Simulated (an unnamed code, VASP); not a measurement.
## Cross-check of Si (Si (Fd-3m)) between VASP and the unnamed code

One calculation is typed for both programs; each brings its own data sets. How far apart do they land? The cell is taken from a series of runs on this material, whose earlier steps may have relaxed, scaled, displaced or heated it; both programs get it as it stands.

Program: the unnamed code. Level of theory: plane waves, with VASP 6.6.1 beside it; single point at HSE06. Results are calculated unless marked as measured.

In doubt: a hybrid run on one k-point (step 2), which bears on gaps, levels and energies.

## 1. Starting point

It takes space group Fd-3m (No. 227, cubic). The conventional cell has a = 5.433 Å, b = 5.433 Å, c = 5.433 Å, α = 90.00°, β = 90.00°, γ = 90.00°. Nearest to Si lie 4 Si at 2.35 Å.

## 2. The unnamed code: single point, HSE06

The unnamed code runs on its default PAW (the set named soft_2) files.

With cell and atoms fixed, the geometry can't cause a difference; cores, projectors, grids and the points listed under the comparison can.

The input, input.yaml:

```yaml
crystal:
  lattice:
    - [5.4327896, 0.0, 0.0]
    - [0.0, 5.4327896, 0.0]
    - [0.0, 0.0, 5.4327896]
  atoms:
    - { symbol: Si, position: [0.0, 0.0, 0.0] }
    - { symbol: Si, position: [0.0, 0.5, 0.5] }
    - { symbol: Si, position: [0.5, 0.0, 0.5] }
    - { symbol: Si, position: [0.5, 0.5, 0.0] }
    - { symbol: Si, position: [0.25, 0.25, 0.25] }
    - { symbol: Si, position: [0.25, 0.75, 0.75] }
    - { symbol: Si, position: [0.75, 0.25, 0.75] }
    - { symbol: Si, position: [0.75, 0.75, 0.25] }
  supercell: [2, 2, 2]
basis:
  ecutwfc: 420.0
  ecutrho_ratio: 4
  xc_grid: 2
  fft_grid_basis: typed
  precision: f64
kpoints:
  mp_grid: { grid: [1, 1, 1] }
hamiltonian:
  xc: hse06
  pseudopotentials: { kind: paw }
scf:
  max_iter: 100
  occupations: { method: fermi_dirac, width: 0.01 }
checkpoint:
  write: "../host.relax.run"
  compress: false
  write_wavefunctions: true
  write_every: 100000
```

Run with:

```
dft run input.yaml --threads 4 --pin off --max-ram 11304MiB --backend cpu --events-out ev --progress --plain --runs-dir out
```

Numbers of over 12 decimals in the logs are rounded to 6 here.

Output:

```text
exact exchange: scf.exx.singularity resolves to wigner_seitz, which cuts the screened interaction at the faces of the exchange supercell's Wigner-Seitz cell, so that each pair interacts once, at the shortest of its separations (the periodic images that this leaves out come, for a point-like exchange hole, to about 0.003 eV on a filled level). The cut falls within the interaction's reach, and what an exchange supercel [...]
Engine: dft, aarch64-unknown-linux-gnu
Pseudopotentials: kind: paw
Pseudopotential: Si, paw, valence charge 4, recommended cutoff 420 eV (normal), Si.paw
Functional definition: HSE06
  parameter a = 0.25
  parameter omega = 0.11/bohr
  exchange = pbe_x - a*pbe_x_sr(omega) + a*exact_x_sr(omega)
  correlation = pbe_c
Crystal: 64 atoms, lattice volume = 1282.799 Å³
Basis set: ecut = 420 eV, 25173 PW (Γ), exchange–correlation on 150×150×150 points (8 copies of the dense FFT grid, shifted against one another)
Bands: 192, of which v1, the nominal top of the filled ones, is band 128 counted from 1 (127 counted from 0)
Symmetry: 1536 space group operations
Space group: Fd-3m (ITA 227), of the structure as read, at distance tolerance 1.1e-4 Å
k-points: 1
Non-local potential: Si, projectors of the file, l = 0: 2, l = 1: 2, l = 2: 2
PAW form: soft (Blöchl's): semilocal exchange-correlation on the pseudo side does not see the compensation charge
PAW frozen core: Si, regenerated for the run's functional, and the local potential with it (the file was generated under x = pbe(κ = 0.804, μ = 0.219515), c = pbe(β = 0.066725))
PAW one-centre angular grid: Si, 110 points (default); XC on 64 Gauss nodes
Initial density: superposition of atomic densities (neutral atoms: chi_scale 0, normalization atom), corrected by the library's trained network
Initial wavefunctions: pseudopotential atomic-orbital guess
Functional: x = pbe(κ = 0.804, μ = 0.219515), c = pbe(β = 0.066725), warm-up for x = pbe(κ = 0.804, μ = 0.219515) + 0.25 (exact − pbe) at short range (hse, ω = 0.207870 Å⁻¹), c = pbe(β = 0.066725); HSE06 as pw.x's `hse` composes it (authors' and Libxc's form: `xc: wpbeh`)
SCF iter   1: F=—  HF=-40684.635639 eV  |F-HF|=—  |Δ(HF+E_count)|=         —  Δρ=1.91e-3  dr2=7.02e-2  ethr=1.77e-3  ⟨swp⟩=8.0  Hψ=988  notcnv=0
preconditioner: auto → none  [insulator: Δε(μ)=0.703 eV  Ē_g=8.007 eV  σ=0.010 eV  W_gap=1.00  n_scr=202 (ndim 8)  ℏωp=16.6 eV  f_vac=0.000  D(μ)=0.00/eV (n_scr^D=0)]
SCF iter   2: F=—  HF=-40684.633520 eV  |F-HF|=—  |Δ(HF+E_count)|=   2.12e-3  Δρ=9.42e-4  dr2=1.46e-2  ethr=2.74e-5  ⟨swp⟩=14.0  Hψ=712  notcnv=0
iter 3 solved again at ethr=7.57e-8 eV; its pass at ethr=5.70e-6 eV (dr2=1.94e-4 eV) is discarded
SCF iter   3: F=—  HF=-40684.632546 eV  |F-HF|=—  |Δ(HF+E_count)|=   9.74e-4  Δρ=1.49e-4  dr2=2.70e-4  ethr=7.57e-8  ⟨swp⟩=4.0  Hψ=939  notcnv=0
eigensolver tolerance schedule calibrated: the retry pair's looser diagonalisation under-reported the residual by θ = 0.28 (0.15/decade); ethr = c·dr2/N_el runs at the constant in force after the calibration composes with the one it found (an armed cap, an earlier calibration), c = 4.4e-2
SCF iter   4: F=-40684.632508 eV  HF=-40684.632494 eV  |F-HF|=1.48e-5  |Δ(HF+E_count)|=   5.25e-5  Δρ=2.58e-5  dr2=6.68e-6  ethr=4.67e-8  ⟨swp⟩=3.0  Hψ=422  notcnv=0
SCF 1 stopped early in 4 iterations: F = -40684.632508 eV  dr2 = 6.68e-6
  greatest PAW one-centre occupation: 0.625 electrons in one spin orbital (limit 2), on the Si atom at site 63 (counted from 0), in its partial waves of l = 0
Initial density: handed on by an earlier stage of this run
Initial wavefunctions: those handed on with the density
Functional: x = pbe(κ = 0.804, μ = 0.219515) + 0.25 (exact − pbe) at short range (hse, ω = 0.207870 Å⁻¹), c = pbe(β = 0.066725); HSE06 as pw.x's `hse` composes it (authors' and Libxc's form: `xc: wpbeh`)
Exchange kernel: α = 0.2500, screened, ω = 0.2079 Å⁻¹, Wigner–Seitz truncation, v(0) = 943.1428 eV·Å³, q-mesh 1×1×1, nearest image of the exchange supercell L = 10.87 Å, pair-density grid 48×48×48, without the augmentation charges, whose exchange is taken in its separable form (sized by the pseudopotential files, 75×75×75 at the most), smooth part of the exchange summed in real space on grids 48×48×48 (short range) and 48×48×48 (long range)
Frozen-core exchange: fock
SCF iter   1: F=—  HF=-40716.564487 eV  |F-HF|=—  |Δ(HF+E_count)|=         —  Δρ=2.93e-3  dr2=8.56e-2  ethr=2.61e-8  ⟨swp⟩=10.0  Hψ=1272  notcnv=0
preconditioner: auto → none  [insulator: Δε(μ)=1.275 eV  Ē_g=9.148 eV  σ=0.010 eV  W_gap=1.00  n_scr=202 (ndim 8)  ℏωp=16.6 eV  f_vac=0.000  D(μ)=0.00/eV (n_scr^D=0)]
SCF iter   2: F=—  HF=-40716.529776 eV  |F-HF|=—  |Δ(HF+E_count)|=   3.47e-2  Δρ=1.35e-3  dr2=2.34e-2  ethr=2.61e-8  ⟨swp⟩=5.0  Hψ=663  notcnv=0
SCF iter   3: F=—  HF=-40716.621017 eV  |F-HF|=—  |Δ(HF+E_count)|=   9.12e-2  Δρ=4.96e-4  dr2=2.30e-3  ethr=2.61e-8  ⟨swp⟩=5.0  Hψ=742  notcnv=0
SCF iter   4: F=—  HF=-40716.620256 eV  |F-HF|=—  |Δ(HF+E_count)|=   7.61e-4  Δρ=5.38e-5  dr2=2.48e-4  ethr=2.61e-8  ⟨swp⟩=4.0  Hψ=555  notcnv=0
SCF iter   5: F=-40716.622874 eV  HF=-40716.622926 eV  |F-HF|=5.21e-5  |Δ(HF+E_count)|=   2.67e-3  Δρ=9.46e-5  dr2=1.04e-4  ethr=3.37e-9  ⟨swp⟩=5.0  Hψ=705  notcnv=0
SCF 2 stopped early in 5 iterations: F = -40716.622874 eV  dr2 = 1.04e-4
  greatest PAW one-centre occupation: 0.631 electrons in one spin orbital (limit 2), on the Si atom at site 59 (counted from 0), in its partial waves of l = 0
hybrid outer 1: dexx = +1.187e-1 eV, tail = 2.60e-4 eV
Exchange kernel: α = 0.2500, screened, ω = 0.2079 Å⁻¹, Wigner–Seitz truncation, v(0) = 943.1428 eV·Å³, q-mesh 1×1×1, nearest image of the exchange supercell L = 10.87 Å, pair-density grid 48×48×48, without the augmentation charges, whose exchange is taken in its separable form (sized by the pseudopotential files, 75×75×75 at the most), smooth part of the exchange summed in real space on grids 48×48×48 (short range) and 48×48×48 (long range)
Frozen-core exchange: fock
SCF iter   1: F=—  HF=-40716.621287 eV  |F-HF|=—  |Δ(HF+E_count)|=         —  Δρ=1.29e-5  dr2=2.58e-6  ethr=5.07e-7  ⟨swp⟩=3.0  Hψ=403  notcnv=0
preconditioner: auto → none  [insulator: Δε(μ)=1.317 eV  Ē_g=9.164 eV  σ=0.010 eV  W_gap=1.00  n_scr=202 (ndim 8)  ℏωp=16.6 eV  f_vac=0.000  D(μ)=0.00/eV (n_scr^D=0)]
iter 2 solved again at ethr=5.79e-12 eV; its pass at ethr=9.84e-10 eV (dr2=1.48e-8 eV) is discarded
SCF iter   2: F=—  HF=-40716.621287 eV  |F-HF|=—  |Δ(HF+E_count)|=   3.36e-7  Δρ=1.75e-6  dr2=1.27e-7  ethr=5.79e-12  ⟨swp⟩=5.0  Hψ=937  notcnv=0
SCF iter   3: F=-40716.621287 eV  HF=-40716.621287 eV  |F-HF|=7.55e-9  |Δ(HF+E_count)|=   5.95e-7  Δρ=9.94e-7  dr2=1.41e-8  ethr=5.56e-12  ⟨swp⟩=4.0  Hψ=500  notcnv=0
SCF 3 converged in 3 iterations: F = -40716.621287 eV  dr2 = 1.41e-8
  greatest PAW one-centre occupation: 0.631 electrons in one spin orbital (limit 2), on the Si atom at site 63 (counted from 0), in its partial waves of l = 0
hybrid outer 2: dexx = +6.859e-7 eV, tail = 2.98e-8 eV, Δε = 1.18e-3 eV (about 4.83e-5 eV left of the loop's levels)
hybrid SCF converged: 2 outer / 8 inner (+4 warm-up), last move |dexx| = 6.86e-7 eV, tail = 2.98e-8 eV
Stability not checked: this state was not tested for a lower state beside it, because the functional holds exact exchange (a hybrid, or Hartree-Fock), whose exchange loop this test does not read (fock_operator; see scf.lower_state_search)
Free energy (F): -40716.621287 eV
Frozen-core exchange: fock
Harris-Foulkes:  -40716.621287 eV  (|F-HF|=7.55e-9)
Internal energy: -40716.621287 eV  (E = F + TS)
E sigma→0 (E₀):  -40716.621287 eV
Fermi energy:    6.544477 eV
--- Per-component energies (eV) ---
  E_band       = 91.450986
  E_kinetic    = 2611.135254
  E_local      = -1740.456372  (includes V_loc(G=0)·N_el)
  E_nonlocal   = 1619.281374
  E_hartree    = 489.505799
  E_xc         = -2881.805132
  E_vxc        = -2447.316015  (∫ρ·V_xc dr)
  E_exx        = -359.542802  (= α·E_x^exact, valence–valence)
  E_paw        = -33140.751132  (= ΣΔE_a)
  E_vpaw       = -211.123679  (= ΣTr[D̂ρ^β])
  E_aug_tail   = 0.000379  (compensation charges beyond the density's cutoff)
  E_ewald      = -7310.205209
  E_core_change = -3.783445  (= ΣΔE_core)
  E_smearing   = -0.000000  (= −TS)
  E_closure    = 0.000000  (closes the sum)
  Σ components = -40716.621287   (vs F -40716.621287, Δ=0.00e0)
--- Band table (eV) ---
  k-point 0: bands = [... 124 lower, 4.5820, 5.8895, 5.8895, 5.8895, 7.2063, 7.2063, 7.2063, 7.2063, ... 42 higher]
  guard bands above this table: 18 of the run's 192 bands. The solve was not asked for them (output.publish_guard_bands: true or output.eigenvalues: true publishes all)
```

The job ended after 78 s (4 threads of Arm Neoverse V1, shared host; peak memory 2.3 GiB).

Reading the cycles: dr2 is the Hartree energy of the density residual (eV), the measure of convergence; HF is the Harris–Foulkes estimate of the energy, which meets the free energy F at convergence.

## 3. VASP: single point, HSE06

The same cell, functional, mesh and smearing now go to VASP, with its own data sets.

Lines of VASP's logs that name or quote its potential files are left out.

The run reads the wave functions of an earlier VASP run, which isn't shown here.

The input, INCAR:

```
SYSTEM = Si
PREC = Accurate
ENCUT = 400
EDIFF = 1E-06
NELM = 100
ISMEAR = -1
SIGMA = 0.01
LREAL = .FALSE.
ALGO = Normal
LHFCALC = .TRUE.
AEXX = 0.25
GGA = PE
HFSCREEN = 0.208
LASPH = .TRUE.
NBANDS = 24
PRECFOCK = Fast
LORBIT = 11
LWAVE = .FALSE.
LCHARG = .FALSE.
ISIF = 2
```

The input, POSCAR:

```
Si
1.0
    5.4327896000      0.0000000000      0.0000000000
    0.0000000000      5.4327896000      0.0000000000
    0.0000000000      0.0000000000      5.4327896000
Si
8
Direct
    0.0000000000      0.0000000000      0.0000000000
    0.0000000000      0.5000000000      0.5000000000
    0.5000000000      0.0000000000      0.5000000000
    0.5000000000      0.5000000000      0.0000000000
    0.2500000000      0.2500000000      0.2500000000
    0.2500000000      0.7500000000      0.7500000000
    0.7500000000      0.2500000000      0.7500000000
    0.7500000000      0.7500000000      0.2500000000
```

The input, KPOINTS:

```
Automatic mesh
0
Gamma
1 1 1
0 0 0
```

PAW data sets: Si (PBE family, release 64).

Run with:

```
export OMP_NUM_THREADS=3
mpirun -np 1 vasp_gam
```

Output:

```text
[banner, memory and clock lines left out]
running    1 mpi-ranks, on    1 nodes
 distrk:  each k-point on    1 cores,    1 groups
 distr:  one band on    1 cores,    1 groups
 Offloading initialized ...    1 GPUs detected
 POSCAR found type information on POSCAR Si
 POSCAR found :  1 types and       8 ions
 LDA part: xc-table for (Slater+PW92), standard interpolation
 found WAVECAR, reading the header
 POSCAR, INCAR and KPOINTS ok, starting setup
 FFT: planning ... GRIDC
 FFT: planning ... GRID_SOFT
 FFT: planning ... GRID
 reading WAVECAR
 the WAVECAR file was read successfully
 initial charge from wavefunction
 entering main loop
       N       E                     dE             d eps       ncg     rms          rms(c)
DAV:   1    -0.416921893760E+02   -0.41692E+02   -0.14233E+00    48   0.683E+00    0.728E+00
DAV:   2    -0.416981634930E+02   -0.59741E-02   -0.19051E-02    56   0.864E-01    0.473E+00
DAV:   3    -0.416962822209E+02    0.18813E-02   -0.65656E-04    48   0.134E-01    0.275E+00
DAV:   4    -0.416955995777E+02    0.68264E-03   -0.23631E-04    56   0.750E-02    0.156E+00
DAV:   5    -0.416953742367E+02    0.22534E-03   -0.77883E-05    48   0.435E-02    0.899E-01
DAV:   6    -0.416953008817E+02    0.73355E-04   -0.27005E-05    56   0.257E-02    0.508E-01
DAV:   7    -0.416952789080E+02    0.21974E-04   -0.79540E-06    48   0.141E-02    0.293E-01
DAV:   8    -0.416952717365E+02    0.71715E-05   -0.27339E-06    24   0.853E-03    0.169E-01
DAV:   9    -0.416952696585E+02    0.20780E-05   -0.14181E-06    24   0.650E-03    0.941E-02
DAV:  10    -0.416952694979E+02    0.16063E-06   -0.39089E-07    24   0.347E-03
   1 F= -.41695269E+02 E0= -.41695269E+02  d E =-.119640E-11
```

OUTCAR, selected parts (step 3):

```text
ion  position               nearest neighbor table
   1  0.000  0.000  0.000-   5 2.35   6 2.35   7 2.35   8 2.35
   2  0.000  0.500  0.500-   5 2.35   6 2.35   7 2.35   8 2.35
   3  0.500  0.000  0.500-   5 2.35   6 2.35   7 2.35   8 2.35
   4  0.500  0.500  0.000-   5 2.35   6 2.35   7 2.35   8 2.35
   5  0.250  0.250  0.250-   1 2.35   2 2.35   3 2.35   4 2.35
   6  0.250  0.750  0.750-   1 2.35   2 2.35   3 2.35   4 2.35
   7  0.750  0.250  0.750-   1 2.35   2 2.35   3 2.35   4 2.35
   8  0.750  0.750  0.250-   1 2.35   2 2.35   3 2.35   4 2.35

  LATTYP: Found a simple cubic cell.
 ALAT       =     5.4327896000

 Subroutine GETGRP returns: Found 48 space group operations
 (whereof 24 operations were pure point group operations)

The static configuration has the point symmetry T_d .
 The point group associated with its full space group is O_h .

 Found      1 irreducible k-points:

   k-points           NKPTS =      1   k-points in BZ     NKDIM =      1   number of bands    NBANDS=     24

   dimension x,y,z NGX =    36 NGY =   36 NGZ =   36
   dimension x,y,z NGXF=    72 NGYF=   72 NGZF=   72

   ENCUT  =  400.0 eV  29.40 Ry    5.42 a.u.   8.86  8.86  8.86*2*pi/ulx,y,z

   NELECT =      32.0000    total number of electrons

 k-points in reciprocal lattice and weights: Automatic mesh
   0.00000000  0.00000000  0.00000000       1.000

  exchange ACFDT corr.  =         0.00000000  see jH, gK, PRB 81, 115126

 average (electrostatic) potential at core
       1 -79.0486       2 -79.0486       3 -79.0486       4 -79.0486       5 -79.0486
       6 -79.0486       7 -79.0486       8 -79.0486

 E-fermi :   5.6958

 k-point     1 :       0.0000    0.0000    0.0000
  band No.  band energies     occupation
    ...
     12       2.3873      2.00000
     13       2.3873      2.00000
     14       5.4157      2.00000
     15       5.4157      2.00000
     16       5.4157      2.00000
     17       7.1840      0.00000
     18       7.1840      0.00000
     19       7.1840      0.00000
     20       7.1840      0.00000
     21       7.1840      0.00000
    ...

  Total        8.1579710      8.1579710      8.1579710      0.0000000      0.0000000      0.0000000
  in kB       81.5124751     81.5124751     81.5124751      0.0000000      0.0000000      0.0000000
  external PRESSURE =      81.5124751 kB  Pullay stress =       0.0000000 kB

  energy-cutoff  :      400.00
  volume of cell :      160.35
      direct lattice vectors                 reciprocal lattice vectors
     5.432789600  0.000000000  0.000000000     0.184067500  0.000000000  0.000000000
     0.000000000  5.432789600  0.000000000     0.000000000  0.184067500  0.000000000
     0.000000000  0.000000000  5.432789600     0.000000000  0.000000000  0.184067500

 POSITION                                       TOTAL-FORCE (eV/Angst)
 -----------------------------------------------------------------------------------
      0.00000      0.00000      0.00000         0.000000     -0.000000      0.000000
      0.00000      2.71639      2.71639         0.000000      0.000000      0.000000
      2.71639      0.00000      2.71639         0.000000     -0.000000     -0.000000
      2.71639      2.71639      0.00000         0.000000      0.000000      0.000000
      1.35820      1.35820      1.35820        -0.000000      0.000000      0.000000
      1.35820      4.07459      4.07459        -0.000000      0.000000     -0.000000
      4.07459      1.35820      4.07459        -0.000000      0.000000     -0.000000
      4.07459      4.07459      1.35820        -0.000000      0.000000     -0.000000
 -----------------------------------------------------------------------------------
    total drift:                                0.000006     -0.000005     -0.000009

  FREE ENERGIE OF THE ION-ELECTRON SYSTEM (eV)
  ---------------------------------------------------
  free  energy   TOTEN  =       -41.6952694979 eV

  energy  without entropy=      -41.6952694979  energy(sigma->0) =      -41.69526950

 total charge
# of ion       s       p       d       tot
------------------------------------------
    1        0.694   1.054   0.000   1.748
    2        0.694   1.054   0.000   1.748
    3        0.694   1.054   0.000   1.748
    4        0.694   1.054   0.000   1.748
    5        0.694   1.054   0.000   1.748
    6        0.694   1.054   0.000   1.748
    7        0.694   1.054   0.000   1.748
    8        0.694   1.054   0.000   1.748
--------------------------------------------------
tot          5.556   8.429   0.000  13.985
```

The run ends at a pressure of 8.15 GPa.

## 4. Comparison

Known differences besides the potentials themselves: exact exchange at q = 0 is treated differently, which shows on coarse meshes; VASP keeps PBE cores, the unnamed code makes them for the functional; the data sets hold 256 valence electrons in the unnamed code (on its default PAW (the set named soft_2) files) and 32 in VASP; the cutoff is 420 eV in the unnamed code and 400 eV in VASP; VASP takes a coarser grid for exact exchange (PRECFOCK = Fast). Total energies have different zeros and are not compared.

The two programs side by side:

```csv
quantity,unnamed code,VASP,difference
gap on the k mesh (eV),1.317,1.768,-0.452
```

A gap on the mesh is an upper bound, since the band edges may lie between its points.

## 5. Summary of results

```yaml
difference_in_gap_on_the_k_mesh_single_point_hse06: -0.45 eV
```

What this shows: The difference in gap on the k mesh is -0.45 eV (single point, HSE06), beyond the 0.08 eV picked in this series as the mark of a large difference. The data sets hold unlike numbers of valence electrons (256 in the unnamed code and 32 in VASP), so part of the differences comes from the potentials. What causes the difference of the single point, HSE06 pair stays open here. Such differences can come from data sets, numerical settings and the points named under the comparisons, not from the functional's error against experiment.

## A fault in the set-up: unlike cells in the two programs

The unnamed code's input asks for a 2×2×2 supercell, so it ran 64 atoms, while VASP's single point in step 3 had the cell of 8. Both took the Γ point alone, which in the supercell is as good as a 2×2×2 mesh in the small cell. So the two runs had neither the same cell nor the same sampling, whatever is said above.

Below, "first run" is VASP's single point in step 3. The rerun gives VASP the same supercell. As a test, the small cell also runs on a 2×2×2 mesh, which samples the same states. Each hybrid run starts from fresh semilocal orbitals, whose time isn't counted. Changes from the first run's INCAR to the rerun's:

```diff
-NBANDS = 24
+NBANDS = 160
```

Started by `mpirun -np 16 vasp_gam`, the last run ends with:

```text
DAV:   9    -0.395794568600E+03    0.18713E-04   -0.88544E-06   336   0.610E-03    0.261E-01
DAV:  10    -0.395794564591E+03    0.40089E-05   -0.30710E-06   224   0.372E-03    0.148E-01
DAV:  11    -0.395794565485E+03   -0.89384E-06   -0.12991E-06   192   0.246E-03
   1 F= -.39579457E+03 E0= -.39579457E+03  d E =-.137125E-10
```

The runs side by side:

| run | atoms | k mesh | gap (eV) | pressure (GPa) |
| --- | --- | --- | --- | --- |
| first run | 8 | 1×1×1 | 1.768 | 8.15 |
| the same again | 8 | 1×1×1 | 1.768 | 8.15 |
| test | 8 | 2×2×2 | 1.338 | 0.80 |
| rerun | 64 | 1×1×1 | 1.338 | 0.82 |

The first run was on 1 × NVIDIA H100 80GB HBM3 (shared with other runs) with 1 MPI rank × 3 threads of AMD EPYC 7R13 (Zen 3), shared host. The later ones used another build of VASP 6.6.1, on AMD EPYC (Zen 4) in virtual machines on shared hosts.

The test and the rerun agree within 0.001 eV and 0.03 GPa. The gap goes from 1.768 to 1.338 eV (-24.3 %) and the pressure goes from 8.15 to 0.82 GPa. The differences given above for this pair mix in that of the cells, so they don't measure the programs, and the verdicts and causes drawn from them don't hold. The unlike counts of valence electrons named above are those of the two cells, not of the data sets: VASP's supercell has 256, as the unnamed code's does.

Beside the unnamed code, whose run is unchanged (differences are the unnamed code less VASP):

| quantity | unnamed code | VASP, first | VASP, rerun | difference, first | difference, rerun |
| --- | --- | --- | --- | --- | --- |
| gap (eV) | 1.317 | 1.768 | 1.338 | -0.452 | -0.021 |

The rerun lies clearly closer to the unnamed code, so VASP's set-up was at least part of the first difference there.

[Lines on the potential files, build, host, timing and source positions are cut from VASP's logs without a mark.]

[Logs are printed without paths, hosts, clocks, repeated set-up lines and the standing remarks that a program may print on its own settings, such as how far it seeks lower states.]

[Hosts, paths, dates, database ids (printed as entryN), source tags and the programs' standing remarks are cut or masked in the printed files.]
